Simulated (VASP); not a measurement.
# A VASP study of CaB6 (SCAN): structure first, properties next

How well does SCAN reproduce what experiment finds for CaB6? The cell is relaxed first, and properties follow on it. The steps: relaxing cell and atoms (SCAN), second relaxation, density, ELF and potential (SCAN), band structure (SCAN), density of states (SCAN), independent-particle dielectric function (SCAN), band structure (HSE06) and bands along the symmetry lines (TB-mBJ). The start is a cell from a database of measured crystal structures.

Program: VASP 6.6.1. Level of theory: SCAN; plane waves and PAW (Ca_sv, B), in the first sound run; inputs show where later runs differ. Results are calculated unless marked as measured.

The experiments to compare with:

“Bulk Band Gaps in Divalent Hexaborides” (2001, arxiv:cond-mat/0107429) reports for CaB6, cubic hexaboride, by ARPES combined with RIXS and x-ray absorption (Al-flux-grown single crystal, chemical potential at bottom of conduction band): band gap (X-point gap between valence band maximum and conduction band minimum) 1.15 eV [Conduction band not seen in ARPES; gap is valence band to Fermi level, with the Fermi …].

The database entry behind the starting cell differs from later determinations by our own check (0.1 to 0.3 % short, old inner coordinate), so it need not match the best structure at ambient conditions.

**1. The starting structure**

Before any relaxation, the start is as follows. The structure is cubic, space group Pm-3m (No. 221). Conventional cell: a = 4.145 Å, b = 4.145 Å, c = 4.145 Å, α = 90.00°, β = 90.00°, γ = 90.00°. Nearest to Ca lie 24 B at 3.05 Å. B has 6 B at 1.72 to 2.43 Å and 4 Ca at 3.05 Å nearest. Farther neighbours are not listed.

Structure file:

```
Ca B
1.0
     4.14500    0.00000    0.00000
     0.00000    4.14500    0.00000
     0.00000    0.00000    4.14500
Ca B
1 6
Direct
  0.50000 0.50000 0.50000
  0.00000 0.00000 0.29300
  0.00000 0.00000 0.70700
  0.29300 0.00000 0.00000
  0.70700 0.00000 0.00000
  0.00000 0.29300 0.00000
  0.00000 0.70700 0.00000
```

**2. Relaxing cell and atoms (SCAN)**

The start need not lie at this functional's minimum. ISIF = 3 frees volume, shape and positions, and EDIFFG sets the threshold on forces and stress at which the search stops. SCAN adds the kinetic-energy density; it is numerically more delicate than r2SCAN.

INCAR

```
SYSTEM = CaB6
PREC = Accurate
ENCUT = 420
EDIFF = 1E-06
NELM = 100
ISMEAR = 0
SIGMA = 0.05
LREAL = .FALSE.
ALGO = Normal
METAGGA = SCAN
LASPH = .TRUE.
NBANDS = 21
LORBIT = 11
LWAVE = .FALSE.
LCHARG = .FALSE.
KPAR = 4
IBRION = 2
NSW = 60
ISIF = 3
EDIFFG = -0.01
```

POSCAR

```
CaB6
1.0
    4.1450000000      0.0000000000      0.0000000000
    0.0000000000      4.1450000000      0.0000000000
    0.0000000000      0.0000000000      4.1450000000
Ca B
1 6
Direct
    0.5000000000      0.5000000000      0.5000000000
    0.0000000000      0.0000000000      0.2930000000
    0.0000000000      0.0000000000      0.7070000000
    0.2930000000      0.0000000000      0.0000000000
    0.7070000000      0.0000000000      0.0000000000
    0.0000000000      0.2930000000      0.0000000000
    0.0000000000      0.7070000000      0.0000000000
```

KPOINTS

```
Automatic mesh
0
Gamma
7 7 7
0 0 0
```

Potentials, in the order of the species: Ca_sv and B (PBE family, release 64).

Run with:

```
$ mpirun -np 4 vasp_std
```

Log:

```text
[banner, memory and clock lines left out]
running    4 mpi-ranks, on    1 nodes
 distrk:  each k-point on    1 cores,    4 groups
 distr:  one band on    1 cores,    1 groups

 POSCAR found type information on POSCAR CaB
 POSCAR found :  2 types and       7 ions
|                                                                             |
|               ----> ADVICE to this user running VASP <----                  |
|                                                                             |
|     You enforced a specific xc type in the INCAR file but a different       |
|     [... a line on the potential file left out ...]
|     I HOPE YOU KNOW WHAT YOU ARE DOING!                                     |
|                                                                             |

 LDA part: xc-table for (None), standard interpolation
 POSCAR, INCAR and KPOINTS ok, starting setup
 FFT: planning ... GRIDC
 FFT: planning ... GRID_SOFT
 FFT: planning ... GRID
 WAVECAR not read
 entering main loop
       N       E                     dE             d eps       ncg     rms          rms(c)
DAV:   1     0.116194762854E+03    0.11619E+03   -0.12152E+04   840   0.109E+03
DAV:   2    -0.591787830999E+02   -0.17537E+03   -0.16974E+03  1076   0.281E+02
DAV:   3    -0.670869314412E+02   -0.79081E+01   -0.78812E+01  1448   0.530E+01
DAV:   4    -0.672473624950E+02   -0.16043E+00   -0.15993E+00  1216   0.615E+00
DAV:   5    -0.672520997071E+02   -0.47372E-02   -0.47368E-02  1247   0.820E-01    0.103E+01
DAV:   6    -0.579230804599E+02    0.93290E+01   -0.72349E+00  1177   0.186E+01    0.557E+00
DAV:   7    -0.575002802209E+02    0.42280E+00   -0.48844E+00  1189   0.106E+01    0.166E+00
DAV:   8    -0.575201795570E+02   -0.19899E-01   -0.52133E-01  1055   0.433E+00    0.709E-01
DAV:   9    -0.575082800584E+02    0.11899E-01   -0.55532E-02  1231   0.137E+00    0.152E-01
DAV:  10    -0.575083620919E+02   -0.82033E-04   -0.46217E-03  1173   0.427E-01    0.100E-01
DAV:  11    -0.575084280000E+02   -0.65908E-04   -0.36353E-04  1111   0.168E-01    0.253E-02
DAV:  12    -0.575084090344E+02    0.18966E-04   -0.59635E-05  1223   0.436E-02    0.102E-02
DAV:  13    -0.575084142141E+02   -0.51797E-05   -0.10249E-05  1079   0.257E-02    0.185E-03
DAV:  14    -0.575084137390E+02    0.47512E-06   -0.14630E-06   892   0.664E-03
   1 F= -.57508414E+02 E0= -.57508414E+02  d E =-.575084E+02
 curvature:   0.00 expect dE= 0.000E+00 dE for cont linesearch  0.000E+00
 trial: gam= 0.00000 g(F)=  0.539E+00 g(S)=  0.148E-03 ort = 0.000E+00 (trialstep = 0.100E+01)
 search vector abs. value=  0.539E+00
 bond charge predicted
       N       E                     dE             d eps       ncg     rms          rms(c)
DAV:   1    -0.573360364824E+02    0.17238E+00   -0.40015E+01   860   0.325E+01    0.226E+00
DAV:   2    -0.572341110920E+02    0.10193E+00   -0.13186E+00  1147   0.731E+00    0.118E+00
DAV:   3    -0.571883225174E+02    0.45789E-01   -0.21377E-01  1017   0.238E+00    0.310E-01
DAV:   4    -0.571895732349E+02   -0.12507E-02   -0.23235E-02  1072   0.904E-01    0.182E-01
DAV:   5    -0.571895939279E+02   -0.20693E-04   -0.11438E-03  1132   0.218E-01    0.354E-02
DAV:   6    -0.571896132540E+02   -0.19326E-04   -0.99023E-05  1140   0.672E-02    0.145E-02
DAV:   7    -0.571896178259E+02   -0.45719E-05   -0.17851E-05  1171   0.273E-02    0.300E-03
DAV:   8    -0.571896186311E+02   -0.80516E-06   -0.22088E-06  1037   0.115E-02
   2 F= -.57189619E+02 E0= -.57189339E+02  d E =0.318795E+00
[...]
3 F= -.57591825E+02 E0= -.57591479E+02  d E =-.834112E-01
[...]
4 F= -.57591853E+02 E0= -.57591535E+02  d E =-.834394E-01
[...]
5 F= -.57596001E+02 E0= -.57595543E+02  d E =-.414825E-02
 trial-energy change:   -0.004148  1 .order   -0.004007   -0.010012    0.001999
 step:   0.7268(harm=  0.7188)  dis= 0.00114  next Energy=   -57.596158 (dE=-0.430E-02)
 bond charge predicted
       N       E                     dE             d eps       ncg     rms          rms(c)
DAV:   1    -0.575964554068E+02   -0.45364E-03   -0.11206E-02   984   0.883E-01    0.999E-02
DAV:   2    -0.575962213394E+02    0.23407E-03   -0.75513E-04   982   0.251E-01    0.548E-02
DAV:   3    -0.575961481726E+02    0.73167E-04   -0.38118E-04  1300   0.134E-01    0.124E-02
DAV:   4    -0.575961479859E+02    0.18662E-06   -0.20178E-05  1062   0.324E-02    0.574E-03
DAV:   5    -0.575961432724E+02    0.47136E-05   -0.26276E-06  1051   0.125E-02    0.114E-03
DAV:   6    -0.575961441946E+02   -0.92225E-06   -0.30325E-07   555   0.438E-03
   6 F= -.57596144E+02 E0= -.57595703E+02  d E =-.429107E-02
 curvature:  -0.36 expect dE=-0.736E-06 dE for cont linesearch -0.512E-06
 trial: gam= 0.00000 g(F)=  0.931E-06 g(S)=  0.109E-05 ort =-0.129E-03 (trialstep = 0.835E+00)
 search vector abs. value=  0.202E-05
 reached required accuracy - stopping structural energy minimisation
```

Elapsed: 50 s, on 4 MPI ranks of Intel Xeon 6975P-C (Granite Rapids), shared host; peak memory 0.67 GiB; 3.3 min of CPU time.

The logs omit lines about the potential files and the build; timing stands in the text.

From OUTCAR (step 2):

```text
ion  position               nearest neighbor table
   1  0.500  0.500  0.500-
   2  0.000  0.000  0.293-   3 1.72   4 1.72   5 1.72   6 1.72   7 1.72
   3  0.000  0.000  0.707-   2 1.72   4 1.72   5 1.72   6 1.72   7 1.72
   4  0.293  0.000  0.000-   5 1.72   3 1.72   2 1.72   6 1.72   7 1.72
   5  0.707  0.000  0.000-   4 1.72   3 1.72   2 1.72   6 1.72   7 1.72
   6  0.000  0.293  0.000-   7 1.72   3 1.72   4 1.72   5 1.72   2 1.72
   7  0.000  0.707  0.000-   6 1.72   3 1.72   4 1.72   5 1.72   2 1.72

  LATTYP: Found a simple cubic cell.
 ALAT       =     4.1450000000

 Subroutine GETGRP returns: Found 48 space group operations
 (whereof 48 operations were pure point group operations)

The static configuration has the point symmetry O_h .

 Found     20 irreducible k-points:

   k-points           NKPTS =     20   k-points in BZ     NKDIM =     20   number of bands    NBANDS=     21

   dimension x,y,z NGX =    28 NGY =   28 NGZ =   28
   dimension x,y,z NGXF=    56 NGYF=   56 NGZF=   56

   ENCUT  =  420.0 eV  30.87 Ry    5.56 a.u.   6.93  6.93  6.93*2*pi/ulx,y,z

   NELECT =      28.0000    total number of electrons

 k-points in reciprocal lattice and weights: Automatic mesh
   0.00000000  0.00000000  0.00000000       0.003
   0.14285714  0.00000000  0.00000000       0.017
   0.28571429  0.00000000  0.00000000       0.017
   0.42857143  0.00000000  0.00000000       0.017
   0.14285714  0.14285714  0.00000000       0.035
   0.28571429  0.14285714  0.00000000       0.070
   0.42857143  0.14285714  0.00000000       0.070
   0.28571429  0.28571429  0.00000000       0.035
   0.42857143  0.28571429  0.00000000       0.070
[...]
0.42857143  0.42857143  0.28571429       0.070
   0.42857143  0.42857143  0.42857143       0.023

 average (electrostatic) potential at core
       1 -49.3489       2 -27.8562       3 -27.8562       4 -27.8561       5 -27.8561
       6 -27.8562       7 -27.8562

 E-fermi :   4.8251

 k-point     1 :       0.0000    0.0000    0.0000
  band No.  band energies     occupation
    ...
     10      -0.9667      2.00000
     11      -0.9664      2.00000
     12       4.4263      2.00000
     13       4.4263      2.00000
     14       4.4266      2.00000
     15       7.8244      0.00000
     16       7.8244      0.00000
     17       7.8244      0.00000
     18       8.3953      0.00000
     19       8.3954      0.00000
    ...

 k-point     2 :       0.1429    0.0000    0.0000
  band No.  band energies     occupation
    ...
     10      -0.9015      2.00000
     11       0.0010      2.00000
     12       3.8568      2.00000
     13       3.8570      2.00000
     14       4.4936      2.00000
     15       6.6371      0.00000
     16       8.4026      0.00000
     17       8.4026      0.00000
     18       8.5452      0.00000
     19       9.6461      0.00000
    ...

 k-point     3 :       0.2857    0.0000    0.0000
  band No.  band energies     occupation
    ...
     10      -0.7425      2.00000
     11       1.5071      2.00000
     12       2.9318      2.00000
     13       2.9321      2.00000
     14       4.6586      2.00000
     15       5.4969      0.00000
     16       8.5185      0.00000
     17       8.5185      0.00000
     18       8.8686      0.00000
     19       9.2920      0.00000
    ...

  Total        0.0072503      0.0072503      0.0072503     -0.0000000      0.0000000     -0.0000000
  in kB        0.1648674      0.1648674      0.1648674     -0.0000000      0.0000000     -0.0000000
  external PRESSURE =       0.1648674 kB  Pullay stress =       0.0000000 kB

  energy-cutoff  :      420.00
  volume of cell :       70.46
      direct lattice vectors                 reciprocal lattice vectors
     4.130251219  0.000000000 -0.000000000     0.242116023  0.000000000 -0.000000000
    -0.000000000  4.130251219  0.000000000    -0.000000000  0.242116023 -0.000000000
     0.000000000  0.000000000  4.130251219     0.000000000 -0.000000000  0.242116023

 POSITION                                       TOTAL-FORCE (eV/Angst)
 -----------------------------------------------------------------------------------
      2.06513      2.06513      2.06513        -0.000000      0.000000     -0.000000
      0.00000      0.00000      1.23175        -0.000000     -0.000000     -0.001794
      0.00000      0.00000      2.89850         0.000000      0.000000      0.001794
      1.23175      0.00000     -0.00000        -0.001794     -0.000000      0.000000
      2.89850      0.00000     -0.00000         0.001794      0.000000     -0.000000
     -0.00000      1.23175      0.00000         0.000000     -0.001794     -0.000000
     -0.00000      2.89850      0.00000        -0.000000      0.001794      0.000000
 -----------------------------------------------------------------------------------
    total drift:                                0.000000      0.000000      0.000000

  FREE ENERGIE OF THE ION-ELECTRON SYSTEM (eV)
  ---------------------------------------------------
  free  energy   TOTEN  =       -57.5961441946 eV

  energy  without entropy=      -57.5952609774  energy(sigma->0) =      -57.59570259

 reached required accuracy - stopping structural energy minimisation

 total charge
# of ion       s       p       d       tot
------------------------------------------
    1        2.010   5.844   0.199   8.054
    2        0.710   1.378   0.000   2.088
    3        0.710   1.378   0.000   2.088
    4        0.710   1.378   0.000   2.088
    5        0.710   1.378   0.000   2.088
    6        0.710   1.378   0.000   2.088
    7        0.710   1.378   0.000   2.088
--------------------------------------------------
tot          6.273  14.110   0.199  20.582

[... 3 further parts left out ...]
```

CONTCAR:

```
CaB6
   1.00000000000000
     4.1302512186157312    0.0000000000000000   -0.0000000000000000
    -0.0000000000000000    4.1302512186157312    0.0000000000000000
     0.0000000000000000    0.0000000000000000    4.1302512186157312
  Ca              B
     1     6
Direct
     0.5000000000000000    0.5000000000000000    0.5000000000000000
     0.0000000000000000    0.0000000000000000    0.2982261059487168
     0.0000000000000000    0.0000000000000000    0.7017738940512832
     0.2982261059487168    0.0000000000000000    0.0000000000000000
     0.7017738940512832    0.0000000000000000    0.0000000000000000
     0.0000000000000000    0.2982261059487168    0.0000000000000000
     0.0000000000000000    0.7017738940512832    0.0000000000000000
```

The gap is read on the k-mesh alone, so it is an upper bound where the band edges lie off the mesh. The gap is under twice the smearing width, so the edge states are partly filled and the run can't tell a small gap from a semimetal. The PAW data sets were made with PBE, which is usual practice but a small mismatch for other functionals. The run keeps the 48 symmetry operations of its start, so it cannot find a distortion of lower symmetry.

Step by step:

| step | energy less that of the first step (eV) | largest force (eV/Å) | pressure (GPa) | volume (Å³) |
| --- | --- | --- | --- | --- |
| 1 | 0.0000 | 1.3646 | 0.19 | 71.22 |
| 2 | 0.3188 | 3.0176 | -3.15 | 71.34 |
| 3 | -0.0834 | 0.0187 | -1.71 | 71.25 |
| 4 | -0.0834 | 0.0070 | -1.68 | 71.25 |
| 5 | -0.0876 | 0.0033 | 0.34 | 70.31 |
| 6 | -0.0877 | 0.0018 | 0.02 | 70.46 |

| conventional cell, symmetrised | before | after | change |
| --- | --- | --- | --- |
| a (Å) | 4.145 | 4.130 | -0.4 % |
| b (Å) | 4.145 | 4.130 | -0.4 % |
| c (Å) | 4.145 | 4.130 | -0.4 % |
| volume (Å³/atom) | 10.17 | 10.07 | -1.1 % |

The atoms that moved most (Å, as changes of fractional coordinates times the final cell):

| atom | dx | dy | dz | length |
| --- | --- | --- | --- | --- |
| B2 | 0.000 | 0.000 | 0.022 | 0.022 |
| B4 | 0.022 | 0.000 | 0.000 | 0.022 |
| B6 | 0.000 | 0.022 | 0.000 | 0.022 |
| B3 | 0.000 | 0.000 | -0.022 | 0.022 |
| B5 | -0.022 | 0.000 | 0.000 | 0.022 |
| B7 | 0.000 | -0.022 | 0.000 | 0.022 |

Final coordinates:

```cif
data_structure
_symmetry_space_group_name_H-M 'P 1'
_symmetry_Int_Tables_number 1
_cell_length_a 4.1303
_cell_length_b 4.1303
_cell_length_c 4.1303
_cell_angle_alpha 90.000
_cell_angle_beta 90.000
_cell_angle_gamma 90.000
_cell_volume 70.46
loop_
_atom_site_label
_atom_site_type_symbol
_atom_site_fract_x
_atom_site_fract_y
_atom_site_fract_z
_atom_site_occupancy
Ca1 Ca 0.50000 0.50000 0.50000 1
B2 B 0.00000 0.00000 0.29823 1
B3 B 0.00000 0.00000 0.70177 1
B4 B 0.29823 0.00000 0.00000 1
B5 B 0.70177 0.00000 0.00000 1
B6 B 0.00000 0.29823 0.00000 1
B7 B 0.00000 0.70177 0.00000 1
```

Numbers from this step:

- electrons: 28
- bands: 21
- irreducible k-points: 20
- symmetry operations: 48
- free energy (TOTEN): -57.5961 eV
- energy at zero smearing: -57.5957 eV
- Fermi energy: 4.825 eV
- pressure: 0.01649 GPa
- metallic: no
- valence top at k: 0.4286, 0, 0
- conduction bottom at k: 0.4286, 0, 0
- least direct gap at k: 0.4286, 0, 0
- SCF cycles over all ionic steps: 48
- gap on the k-mesh: 0.03330 eV
- least direct gap on the k-mesh: 0.03330 eV

It ends with a largest force of 0.002 eV/Å and a pressure of 0.02 GPa. The volume lies -1.1 % from that of the database's start, which holds the thermal and zero-point expansion of its experiment.

[end of part 1 of 5]

[Lines on the potential files, build, host, timing and source positions are cut from VASP's logs without a mark.]

[Logs are printed without paths, hosts, clocks, repeated set-up lines and the standing remarks that a program may print on its own settings, such as how far it seeks lower states.]

[Hosts, paths, dates, database ids (printed as entryN), source tags and the programs' standing remarks are cut or masked in the printed files.]

[In band tables of VASP the shares of atoms and orbitals are scaled to a sum of 1 inside the atoms' spheres.]
